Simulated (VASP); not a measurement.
Write the native input for VASP 6.6.1 that does the following.

```yaml
Task: relaxation of cell and atoms
Functional: PBE
Potentials_or_basis: VASP PAW PBE potentials, release 64 (Si, As)
Cutoff: 600 eV
k_mesh: 12 × 12 × 12
Occupations: gaussian, width 0.1 eV
Spin: no spin polarisation
Dipole_correction: no
Further_INCAR_settings: ALGO = Normal; EDIFF = 1e-06; IBRION = 2; EDIFFG = -0.01; NSW = 100; ISIF = 3
```

The structure of Si3As lies in POSCAR:

```
Si3As
1.0
    0.0000000000      3.1815911343      3.1815911343
    3.1815911343      0.0000000000      3.1815911343
    3.1815911343      3.1815911343      0.0000000000
Si As
3 1
Direct
    0.2500000000      0.2500000000      0.2500000000
    0.5000000000      0.5000000000      0.5000000000
    0.7500000000      0.7500000000      0.7500000000
    0.0000000000      0.0000000000      0.0000000000
```

The cell was generated, and may not be a known phase.

The input as run:

INCAR

```
PREC = Accurate
ENCUT = 600
EDIFF = 1E-6
ISMEAR = 0
SIGMA = 0.1
LREAL = False
LASPH = True
NELM = 100
ALGO = Normal
ISIF = 3
LWAVE = False
LCHARG = False
GGA = PE
IBRION = 2
NSW = 100
EDIFFG = -0.01
```

KPOINTS

```
regular mesh
0
Gamma
  12 12 12
```

Potentials or basis: VASP PAW PBE potentials, release 64 (Si, As).

Command:

```console
$ cat potpaw_PBE.64/Si/POTCAR potpaw_PBE.64/As/POTCAR > POTCAR
$ mpirun -np 1 vasp_std > vasp.out
```

It gave:

The relaxed volume is 15.88 Å³/atom. The relaxed cell is a = 4.479 Å, b = 4.479 Å, c = 4.479 Å, α = 60.00°, β = 60.00°, γ = 60.00°. The space group after relaxing (to 0.1 Å) is Fm-3m (No. 225). The energy gained by relaxing is 0.8 meV/atom, the ionic steps are 3 and the pressure after relaxing is 0.0 GPa.

Caveat: the highest band isn't always empty, so the run may have too few bands.

Wall time 62 s on 1 thread of AMD EPYC 9R45 (Zen 5), with other jobs on the host, peak memory 0.22 GiB.

Refining the calculation:

There is a warning in the output of the VASP run above:

```
Your highest band is occupied at some k-points! Unless you are
performing a calculation for an insulator or semiconductor, without
unoccupied bands, you have included TOO FEW BANDS!! Please increase
the parameter NBANDS in file INCAR to ensure that the highest band
is unoccupied at all k-points. It is always recommended to include
a few unoccupied bands to accelerate the convergence of
molecular-dynamics runs (even for insulators or semiconductors),
since the presence of unoccupied bands improves wavefunction
prediction and helps to suppress 'band-crossings'.
```

With 12 bands the highest one wasn't always empty. A run without an empty band can't tell whether further states should be occupied, and if they should, its results are off.

So the calculation was run again with this line in the INCAR, and nothing else changed:

```
NBANDS = 18
```

The warning no longer appears.

|  | first run | second run |
| --- | --- | --- |
| relaxed volume per atom (Å³) | 15.88 | 15.89 |
| relaxed length of the first cell vector (Å) | 4.479 | 4.479 |

Here the values hardly move, which could only be known by checking.

Both runs used VASP 6.6.1, the later one in a build with local bug fixes. The second took 100 s on one core of an Intel Xeon Platinum 8375C, on a shared host.
